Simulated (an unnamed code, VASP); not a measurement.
# Cross-check of SiTe2 between VASP and the unnamed code, part 2 of 2

Wanted: the spread between two codes on one cell, functional and k mesh. The cell is taken from a series of runs on this material, whose earlier steps may have relaxed, scaled, displaced or heated it; both programs get it as it stands.

VASP 6.6.1 and the unnamed code.

So far: Starting point; the unnamed code: zone-centre phonons, PBEsol.

### Step 3. VASP: zone-centre phonons, PBEsol

Level of this step: PBEsol; plane waves and PAW (Si, Te) (VASP).

The same cell, functional, mesh and smearing now go to VASP, with its own data sets.

Lines of VASP's logs that name or quote its potential files are left out.

Input file INCAR:

```
SYSTEM = SiTe2
PREC = Accurate
ENCUT = 500
EDIFF = 1E-08
NELM = 120
ISMEAR = 1
SIGMA = 0.2
LREAL = .FALSE.
ALGO = Normal
GGA = PS
NBANDS = 14
LORBIT = 11
LWAVE = .FALSE.
LCHARG = .FALSE.
ISIF = 2
LDIPOL = .TRUE.
IDIPOL = 3
DIPOL = 0.5 0.5 0.329
LVHAR = .TRUE.
IBRION = 8
LASPH = .TRUE.
GGA_COMPAT = .FALSE.
NELMDL = -8
KPAR = 2
```

Input file POSCAR:

```
SiTe2
1.0
    3.8143980082      0.0000000000      0.0000000000
   -1.9071990041      3.2385937012      0.0000000000
    0.0000000000      0.0000000000     30.4240000000
Si Te
1 2
Direct
    0.0000000000      0.0000000000      0.3286878780
    0.3351465977      0.6702931954      0.3815029068
    0.6648534023      0.3297068046      0.2758728492
```

Input file KPOINTS:

```
Automatic mesh
0
Gamma
15 15 1
0 0 0
```

PAW data sets: Si and Te (PBE family, release 64).

Command:

```bash
mpirun -np 2 vasp_std
```

Numbers of over 12 decimals in the logs are rounded to 6 here.

What it wrote:

```text
[banner, memory and clock lines left out]
running    2 mpi-ranks, on    1 nodes
 distrk:  each k-point on    1 cores,    2 groups
 distr:  one band on    1 cores,    1 groups

 POSCAR found type information on POSCAR SiTe
 POSCAR found :  2 types and       3 ions
|                                                                             |
|               ----> ADVICE to this user running VASP <----                  |
|                                                                             |
|     You enforced a specific xc type in the INCAR file but a different       |
|     [... a line on the potential file left out ...]
|     I HOPE YOU KNOW WHAT YOU ARE DOING!                                     |
|                                                                             |

 LDA part: xc-table for (Slater+PW92), standard interpolation
 POSCAR, INCAR and KPOINTS ok, starting setup
 FFT: planning ... GRIDC
 FFT: planning ... GRID_SOFT
 FFT: planning ... GRID
 WAVECAR not read
 entering main loop
       N       E                     dE             d eps       ncg     rms          rms(c)
DAV:   1     0.106183153455E+03    0.10618E+03   -0.42629E+03  1792   0.732E+02
DAV:   2    -0.220645167807E+01   -0.10839E+03   -0.10140E+03  3112   0.123E+02
DAV:   3    -0.124571466432E+02   -0.10251E+02   -0.10060E+02  2386   0.482E+01
[... 3 lines left out ...]
DAV:   7    -0.127692364216E+02   -0.56492E-05   -0.56494E-05  2960   0.361E-02
DAV:   8    -0.127692365367E+02   -0.11513E-06   -0.11487E-06  2690   0.403E-03    0.928E+00
DAV:   9    -0.126853500946E+02    0.83886E-01   -0.64878E-02  2392   0.169E+00    0.510E+00
DAV:  10    -0.126550454273E+02    0.30305E-01   -0.64204E-02  2422   0.144E+00    0.438E-01
DAV:  11    -0.126547731653E+02    0.27226E-03   -0.69547E-03  2362   0.520E-01    0.307E-01
DAV:  12    -0.126546676478E+02    0.10552E-03   -0.71300E-04  2836   0.159E-01    0.156E-01
DAV:  13    -0.126543990841E+02    0.26856E-03   -0.53356E-04  2368   0.128E-01    0.134E-01
DAV:  14    -0.126545007706E+02   -0.10169E-03   -0.62487E-05  2218   0.498E-02    0.347E-02
[...]
DAV:  22    -0.126548254980E+02   -0.54556E-05   -0.12898E-07  2224   0.108E-03    0.484E-04
DAV:  23    -0.126548268524E+02   -0.13544E-05   -0.20667E-08  2248   0.474E-04    0.306E-04
DAV:  24    -0.126548285354E+02   -0.16830E-05   -0.23478E-08  2164   0.419E-04    0.206E-04
DAV:  25    -0.126548289444E+02   -0.40908E-06   -0.61470E-10  1898   0.125E-04    0.142E-04
DAV:  26    -0.126548293161E+02   -0.37162E-06   -0.28090E-09  1750   0.165E-04    0.102E-04
DAV:  27    -0.126548293959E+02   -0.79863E-07    0.30502E-10  1766   0.706E-05    0.500E-05
DAV:  28    -0.126548294118E+02   -0.15850E-07    0.67330E-10  1778   0.316E-05    0.326E-05
DAV:  29    -0.126548294189E+02   -0.71678E-08    0.73790E-10  1544   0.233E-05
   1 F= -.12654829E+02 E0= -.12654787E+02  d E =-.126323E-03
 Linear response reoptimize wavefunctions to high precision
DAV:   1    -0.126548294197E+02   -0.77841E-09    0.76491E-10  1790   0.102E-05
DAV:   2    -0.126548294197E+02    0.10459E-10    0.77744E-10  1802   0.503E-06
 Linear response DOF=           6
 Linear response progress:
  Degree of freedom:   1/  6
       N       E                     dE             d eps       ncg     rms          rms(c)
RMM:   1    -0.191098060394E-01   -0.19110E-01    0.13492E-02  4389   0.846E-01
RMM:   2    -0.165574781624E-01    0.25523E-02   -0.14522E-03  2897   0.215E-01    0.971E-02
RMM:   3    -0.165882945569E-01   -0.30816E-04   -0.68062E-05  2900   0.518E-02    0.552E-02
RMM:   4    -0.166523120893E-01   -0.64018E-04   -0.24316E-05  2906   0.265E-02    0.506E-03
RMM:   5    -0.166432327905E-01    0.90793E-05   -0.11816E-06  3112   0.675E-03    0.219E-03
RMM:   6    -0.166350879055E-01    0.81449E-05   -0.18750E-07  3127   0.220E-03    0.790E-04
RMM:   7    -0.166359310035E-01   -0.84310E-06   -0.15462E-08  3076   0.781E-04    0.272E-04
RMM:   8    -0.166364960510E-01   -0.56505E-06   -0.19985E-09  3182   0.217E-04    0.534E-05
RMM:   9    -0.166365872959E-01   -0.91245E-07   -0.71365E-10  2997   0.116E-04    0.369E-05
RMM:  10    -0.166365909734E-01   -0.36775E-08   -0.27413E-10  3332   0.309E-05    0.438E-06
 first order change of Fermi-energy   0.18010E-03
 force on displaced ion       1 direction 1 :  -3.919   0.000   0.000
 Linear response progress:
  Degree of freedom:   2/  6
       N       E                     dE             d eps       ncg     rms          rms(c)
RMM:   1    -0.189051687499E-01   -0.18905E-01    0.12646E-02  4432   0.840E-01
RMM:   2    -0.164541207804E-01    0.24510E-02   -0.14246E-03  2883   0.213E-01    0.963E-02
RMM:   3    -0.164810161988E-01   -0.26895E-04   -0.74015E-05  2953   0.525E-02    0.543E-02
RMM:   4    -0.165429876231E-01   -0.61971E-04   -0.28601E-05  3057   0.273E-02    0.872E-03
RMM:   5    -0.165394787926E-01    0.35088E-05   -0.30157E-06  3067   0.821E-03    0.298E-03
RMM:   6    -0.165284193361E-01    0.11059E-04   -0.48217E-07  3131   0.349E-03    0.101E-03
RMM:   7    -0.165266375477E-01    0.17818E-05   -0.37397E-08  3216   0.109E-03    0.446E-04
[...]
RMM:   7    -0.275840162334E-01   -0.49046E-04   -0.46972E-06  3300   0.998E-03    0.528E-03
RMM:   8    -0.275835518465E-01    0.46439E-06   -0.20410E-07  3226   0.229E-03    0.188E-03
RMM:   9    -0.275989195008E-01   -0.15368E-04   -0.10962E-06  3251   0.367E-03    0.942E-04
[... 8 lines left out ...]
RMM:  18    -0.276064434369E-01    0.15690E-06    0.22624E-08  3340   0.219E-05    0.231E-06
RMM:  19    -0.276064215274E-01    0.21910E-07    0.10208E-08  3034   0.596E-06    0.118E-06
RMM:  20    -0.276064168695E-01    0.46579E-08    0.26393E-09  2905   0.437E-06    0.134E-06
 first order change of Fermi-energy   0.25626E-01
 force on displaced ion       1 direction 3 :  -0.000   0.292  -5.036
 Linear response progress:
  Degree of freedom:   4/  6
       N       E                     dE             d eps       ncg     rms          rms(c)
RMM:   1    -0.414979009815E-01   -0.41498E-01    0.35530E-02  7628   0.105E+00
RMM:   2    -0.410237955285E-01    0.47411E-03   -0.21286E-03  5169   0.285E-01    0.716E-02
RMM:   3    -0.410851482586E-01   -0.61353E-04   -0.13386E-04  5102   0.696E-02    0.514E-02
RMM:   4    -0.411560617464E-01   -0.70913E-04   -0.21095E-05  5307   0.281E-02    0.145E-02
RMM:   5    -0.411810137606E-01   -0.24952E-04   -0.16349E-06  5475   0.898E-03    0.362E-03
RMM:   6    -0.411760439646E-01    0.49698E-05   -0.28121E-07  5560   0.265E-03    0.542E-04
RMM:   7    -0.411750523572E-01    0.99161E-06   -0.25533E-08  5820   0.778E-04    0.247E-04
RMM:   8    -0.411756434826E-01   -0.59113E-06    0.70554E-09  5684   0.327E-04    0.508E-05
RMM:   9    -0.411757031242E-01   -0.59642E-07    0.14082E-09  5852   0.103E-04    0.245E-05
RMM:  10    -0.411756716013E-01    0.31523E-07    0.15981E-10  5681   0.433E-05    0.784E-06
RMM:  11    -0.411756827583E-01   -0.11157E-07   -0.13653E-09  5775   0.198E-05    0.461E-06
RMM:  12    -0.411756976064E-01   -0.14848E-07   -0.18604E-09  5964   0.633E-06    0.830E-07
RMM:  13    -0.411756999781E-01   -0.23717E-08    0.15121E-09  4874   0.310E-06    0.253E-07
 first order change of Fermi-energy  -0.11727E-03
 force on displaced ion       2 direction 1 :  -2.587   0.005   0.000
 Linear response progress:
  Degree of freedom:   5/  6
       N       E                     dE             d eps       ncg     rms          rms(c)
RMM:   1    -0.410787419844E-01   -0.41079E-01    0.33970E-02  4345   0.104E+00
RMM:   2    -0.406193413930E-01    0.45940E-03   -0.20540E-03  2913   0.280E-01    0.710E-02
RMM:   3    -0.406803609115E-01   -0.61020E-04   -0.13119E-04  2896   0.689E-02    0.509E-02
RMM:   4    -0.407491017936E-01   -0.68741E-04   -0.21287E-05  3012   0.278E-02    0.151E-02
RMM:   5    -0.407762363438E-01   -0.27135E-04   -0.28096E-06  3122   0.964E-03    0.392E-03
RMM:   6    -0.407732492909E-01    0.29871E-05   -0.46649E-07  3112   0.324E-03    0.222E-03
RMM:   7    -0.407701161009E-01    0.31332E-05   -0.82467E-08  3144   0.142E-03    0.336E-04
RMM:   8    -0.407700257797E-01    0.90321E-07   -0.76155E-09  3297   0.419E-04    0.165E-04
RMM:   9    -0.407702767334E-01   -0.25095E-06   -0.11856E-09  3231   0.165E-04    0.347E-05
RMM:  10    -0.407702921690E-01   -0.15436E-07   -0.92759E-11  3276   0.585E-05    0.110E-05
RMM:  11    -0.407702839118E-01    0.82572E-08   -0.18417E-09  3273   0.304E-05    0.657E-06
 first order change of Fermi-energy   0.41225E-02
 force on displaced ion       2 direction 2 :  -0.000  -2.535   0.045
 Linear response progress:
  Degree of freedom:   6/  6
       N       E                     dE             d eps       ncg     rms          rms(c)
RMM:   1    -0.871631240699E-01   -0.87163E-01    0.10851E-01  5156   0.141E+00
RMM:   2    -0.767167085507E-01    0.10446E-01   -0.64670E-03  3200   0.508E-01    0.198E-01
RMM:   3    -0.739551444742E-01    0.27616E-02   -0.70178E-03  3583   0.267E-01    0.155E-01
[... 8 lines left out ...]
RMM:  12    -0.727362744958E-01   -0.38314E-07   -0.73892E-09  3394   0.506E-04    0.271E-04
RMM:  13    -0.727378549221E-01   -0.15804E-05   -0.13527E-07  3465   0.101E-03    0.181E-04
RMM:  14    -0.727376229804E-01    0.23194E-06    0.31293E-08  3512   0.556E-04    0.954E-05
[...]
RMM:  19    -0.727341334731E-01    0.15902E-06   -0.14797E-08  3388   0.249E-05    0.379E-06
RMM:  20    -0.727341442699E-01   -0.10797E-07   -0.17355E-08  3240   0.109E-05    0.361E-06
RMM:  21    -0.727341950281E-01   -0.50758E-07   -0.13815E-09  3119   0.688E-06    0.125E-06
RMM:  22    -0.727342446588E-01   -0.49631E-07   -0.19929E-09  2971   0.354E-06    0.125E-06
RMM:  23    -0.727343175875E-01   -0.72929E-07   -0.58986E-10  2959   0.325E-06    0.103E-06
RMM:  24    -0.727343296217E-01   -0.12034E-07   -0.57147E-10  2545   0.222E-06    0.423E-07
RMM:  25    -0.727343537131E-01   -0.24091E-07    0.13521E-10  2595   0.197E-06    0.142E-07
RMM:  26    -0.727343592815E-01   -0.55685E-08    0.15680E-10  2175   0.153E-06    0.874E-08
 first order change of Fermi-energy   0.10223E+01
 force on displaced ion       2 direction 3 :  -0.000   0.062 -10.141
 Linear response finished
```

From OUTCAR (step 3):

```text
ion  position               nearest neighbor table
   1  0.000  0.000  0.329-   3 2.70   2 2.70   3 2.71   3 2.71   2 2.71   2 2.71
   2  0.335  0.670  0.382-   1 2.70   1 2.71   1 2.71
   3  0.665  0.330  0.276-   1 2.70   1 2.71   1 2.71

  LATTYP: Found a base centered orthorhombic cell.
 ALAT       =     3.8143980082
 B/A-ratio  =     1.6980890270
 C/A-ratio  =     7.9760947690

 Subroutine GETGRP returns: Found  4 space group operations
 (whereof  2 operations were pure point group operations)

The static configuration has the point symmetry C_1h.
 The point group associated with its full space group is C_2h.

 Found     64 irreducible k-points:

   k-points           NKPTS =     64   k-points in BZ     NKDIM =     64   number of bands    NBANDS=     14

   dimension x,y,z NGX =    28 NGY =   28 NGZ =  224
   dimension x,y,z NGXF=    56 NGYF=   56 NGZF=  448

   ENCUT  =  500.0 eV  36.75 Ry    6.06 a.u.   6.95  6.85 55.47*2*pi/ulx,y,z

   NELECT =      16.0000    total number of electrons

 k-points in reciprocal lattice and weights: Automatic mesh
   0.00000000  0.00000000  0.00000000       0.004
   0.06666667  0.00000000  0.00000000       0.018
   0.13333333  0.00000000  0.00000000       0.018
   0.20000000 -0.00000000  0.00000000       0.018
   0.26666667  0.00000000  0.00000000       0.018
   0.33333333  0.00000000  0.00000000       0.018
   0.40000000  0.00000000  0.00000000       0.018
   0.46666667  0.00000000  0.00000000       0.018
   0.00000000  0.06666667  0.00000000       0.009
[...]
0.00000000  0.46666667  0.00000000       0.009
   0.06666667  0.46666667  0.00000000       0.009

 dipolmoment           0.000000      0.000000      0.000000 electrons x Angstroem

 average (electrostatic) potential at core
       1 -92.3139       2 -96.5021       3 -96.5021

  Total       -0.7184956     -0.5563480      0.1047339      0.0000000      0.0033607      0.0000000
  in kB       -3.0629219     -2.3716924      0.4464770      0.0000000      0.0143265      0.0000000
  external PRESSURE =      -1.6627124 kB  Pullay stress =       0.0000000 kB

  energy-cutoff  :      500.00
  volume of cell :      375.84
      direct lattice vectors                 reciprocal lattice vectors
     3.814398008  0.000000000  0.000000000     0.262164566  0.154387999  0.000000000
    -1.907199004  3.238593701  0.000000000     0.000000000  0.308775997  0.000000000
     0.000000000  0.000000000 30.424000000     0.000000000  0.000000000  0.032868788

 POSITION                                       TOTAL-FORCE (eV/Angst)
 -----------------------------------------------------------------------------------
      0.00000      0.00000     10.00000         0.000000      0.000000      0.000000
      0.00000      2.17081     11.60684        -0.000000      0.000980      0.033730
      1.90720      1.06779      8.39316         0.000000     -0.000980     -0.033730
 -----------------------------------------------------------------------------------
    total drift:                               -0.000000      0.000000     -0.000004

 Eigenvectors and eigenvalues of the dynamical matrix
 ----------------------------------------------------

   1 f  =    8.393795 THz    52.739773 2PiTHz  279.986880 cm-1    34.713933 meV
             X         Y         Z           dx          dy          dz
      0.000000  0.000000 10.000000    -0.000000   -0.082557    0.808580
      0.000000  2.170807 11.606844     0.000000    0.018936   -0.411500
      1.907199  1.067786  8.393156     0.000000    0.018936   -0.411500

   2 f  =    6.261335 THz    39.341127 2PiTHz  208.855647 cm-1    25.894788 meV
             X         Y         Z           dx          dy          dz
      0.000000  0.000000 10.000000    -0.000000   -0.945448   -0.059934
      0.000000  2.170807 11.606844     0.000000    0.221671    0.046157
      1.907199  1.067786  8.393156     0.000000    0.221671    0.046157

   3 f  =    6.152494 THz    38.657261 2PiTHz  205.225114 cm-1    25.444660 meV
             X         Y         Z           dx          dy          dz
      0.000000  0.000000 10.000000    -0.949218    0.000000    0.000000
      0.000000  2.170807 11.606844     0.222470   -0.000000   -0.000000
      1.907199  1.067786  8.393156     0.222470   -0.000000   -0.000000

   4 f  =    4.402679 THz    27.662848 2PiTHz  146.857566 cm-1    18.208009 meV
             X         Y         Z           dx          dy          dz
      0.000000  0.000000 10.000000    -0.000000   -0.000000   -0.000000
      0.000000  2.170807 11.606844     0.000000    0.003623    0.707097
      1.907199  1.067786  8.393156    -0.000000   -0.003623   -0.707097

   5 f  =    2.482261 THz    15.596508 2PiTHz   82.799324 cm-1    10.265803 meV
             X         Y         Z           dx          dy          dz
      0.000000  0.000000 10.000000    -0.000000    0.000000    0.000000
      0.000000  2.170807 11.606844     0.707107    0.000000   -0.000000
      1.907199  1.067786  8.393156    -0.707107   -0.000000    0.000000

   6 f  =    2.410084 THz    15.143001 2PiTHz   80.391733 cm-1     9.967300 meV
             X         Y         Z           dx          dy          dz
      0.000000  0.000000 10.000000     0.000000    0.000000   -0.000000
      0.000000  2.170807 11.606844     0.000000   -0.707097    0.003623
      1.907199  1.067786  8.393156    -0.000000    0.707097   -0.003623

   7 f/i=    0.001420 THz     0.008924 2PiTHz    0.047374 cm-1     0.005874 meV
             X         Y         Z           dx          dy          dz
      0.000000  0.000000 10.000000     0.000000   -0.314650    0.000589
      0.000000  2.170807 11.606844     0.000000   -0.671190    0.001256
      1.907199  1.067786  8.393156     0.000000   -0.671190    0.001256

   8 f/i=    0.001596 THz     0.010026 2PiTHz    0.053228 cm-1     0.006599 meV
             X         Y         Z           dx          dy          dz
      0.000000  0.000000 10.000000     0.314620    0.000000   -0.000000
      0.000000  2.170807 11.606844     0.671198    0.000000   -0.000000
      1.907199  1.067786  8.393156     0.671198    0.000000   -0.000000

   9 f/i=    2.635937 THz    16.562079 2PiTHz   87.925384 cm-1    10.901353 meV
             X         Y         Z           dx          dy          dz
      0.000000  0.000000 10.000000    -0.000000   -0.017554   -0.585325
      0.000000  2.170807 11.606844    -0.000000    0.002785   -0.573180
      1.907199  1.067786  8.393156    -0.000000    0.002785   -0.573180

 ELASTIC MODULI CONTR FROM IONIC RELAXATION (kBar)
 Direction    XX          YY          ZZ          XY          YZ          ZX
 --------------------------------------------------------------------------------
 XX         -31.6457     -4.9033    -68.1639     -0.0000     15.3708     -0.0000
 YY          -4.9033    -27.5230    -54.5039      0.0000    -18.2756      0.0000
 ZZ         -68.1639    -54.5039   -218.9712      0.0000     -0.8086      0.0000
 XY          -0.0000      0.0000      0.0000     -0.0474      0.0000     -1.9803
 YZ          15.3708    -18.2756     -0.8086      0.0000    -23.4102      0.0000
 ZX          -0.0000      0.0000      0.0000     -1.9803      0.0000    -82.7715
 --------------------------------------------------------------------------------

 vacuum level on the upper side and lower side of the slab         2.443         2.443
```

Energies printed during the response cycles are not total energies of the cell. The PAW data sets were made with PBE, which is usual practice but a small mismatch for other functionals.

### Step 4. Comparison

Known differences besides the potentials themselves: the unnamed code cuts the interaction across the vacuum, VASP repeats the sheet with a dipole correction (LDIPOL); the data sets hold 36 valence electrons in the unnamed code (on its PAW soft_1 files) and 16 in VASP; the cutoff is 420 eV in the unnamed code and 500 eV in VASP; the unnamed code makes its cores anew for this functional, VASP keeps those of its PBE data sets. Total energies have different zeros and are not compared.

Compared:

```
                              quantity  unnamed  VASP  difference
frequency 1 of the sorted lists (cm⁻¹)     0.0  -87.9       +87.9
```

That frequency is where the two lists differ most. Here are all the zone-centre modes by rising frequency (cm⁻¹; imaginary ones negative). Three are rigid translations and should lie at zero:

```
program                                                     modes
 unnamed    0.0, 0.0, 0.0, 79.5, 82.0, 146.1, 201.9, 205.8, 306.3
   VASP  -87.9, -0.1, 0.0, 80.4, 82.8, 146.9, 205.2, 208.9, 280.0
```

Not compared: the zone-centre modes one by one (VASP has an acoustic mode far from zero). Where the cell holds vacuum, a pressure given here is an average over it and none of the material.

### Step 5. Results

| Item | Value |
| --- | --- |
| difference in frequency 1 of the sorted lists (zone-centre phonons, PBEsol) | 88 cm⁻¹ |

**Reading.** The difference in frequency 1 of the sorted lists is 88 cm⁻¹ (zone-centre phonons, PBEsol). The data sets hold unlike numbers of valence electrons (36 in the unnamed code and 16 in VASP), so part of the differences may come from the potentials. What causes the difference of the zone-centre phonons, PBEsol pair stays open here. How closely two codes agree says nothing of how well the functional describes the real material.

### Rerun: the dipole correction in a response run

The input of VASP's phonon run in step 3 combines linear response (IBRION = 8) with the dipole correction (LDIPOL). VASP doesn't warn of that, but in this version the combination can spoil the modes that move atoms along the normal. The modes show it: a free slab can be moved in any direction at no cost, so three of them must be zero, yet only two lie within 10 cm⁻¹ of zero.

The rerun leaves the dipole correction out. Changes to INCAR:

```diff
-LDIPOL = .TRUE.
-IDIPOL = 3
-DIPOL = 0.5 0.5 0.329
-LVHAR = .TRUE.
-KPAR = 2
+KPAR = 8
```

KPAR shares the k points among the ranks. Before and after:

| run | LDIPOL |
| --- | --- |
| first run | on |
| rerun | off |
| finite displacements | on |

The modes in cm⁻¹, with imaginary ones negative and each column sorted, so that a row need not be the same vibration throughout:

| no. | first run | rerun | finite displacements | unnamed code, unchanged |
| --- | --- | --- | --- | --- |
| 1 | -87.9 | -0.2 | -0.1 | 0.0 |
| 2 | -0.1 | -0.1 | 0.0 | 0.0 |
| 3 | 0.0 | 0.0 | 0.0 | 0.0 |
| 4 | 80.4 | 80.4 | 80.3 | 79.5 |
| 5 | 82.8 | 82.8 | 82.8 | 82.0 |
| 6 | 146.9 | 146.8 | 146.8 | 146.1 |
| 7 | 205.2 | 205.2 | 205.1 | 201.9 |
| 8 | 208.9 | 209.0 | 209.0 | 205.8 |
| 9 | 280.0 | 308.7 | 308.8 | 306.3 |

Finite displacements (IBRION = 6) are an independent check, and do work with the dipole correction. Row by row, the rerun and that check differ by at most 0.2 cm⁻¹. The first run was on 2 MPI ranks of Intel Xeon Platinum 8259CL at 2.50GHz (Skylake/Cascade Lake), shared host. The new runs used another build of VASP 6.6.1, on 8 MPI ranks of AMD EPYC (Zen 3) in a virtual machine, shared host.

Row by row, the first run and the rerun differ most at no. 1 (-87.9 against -0.2 cm⁻¹) and no. 9 (280.0 against 308.7 cm⁻¹). Row by row, the rerun and the unnamed code differ by at most 3.4 cm⁻¹. The new values replace the first ones. The other numbers above are still those of the first settings.

[Lines on the potential files, build, host, timing and source positions are cut from VASP's logs without a mark.]

[Logs are printed without paths, hosts, clocks, repeated set-up lines and the standing remarks that a program may print on its own settings, such as how far it seeks lower states.]

[Hosts, paths, dates, database ids (printed as entryN), source tags and the programs' standing remarks are cut or masked in the printed files.]

[VASP runs that did not converge can be left out without a line of their own.]
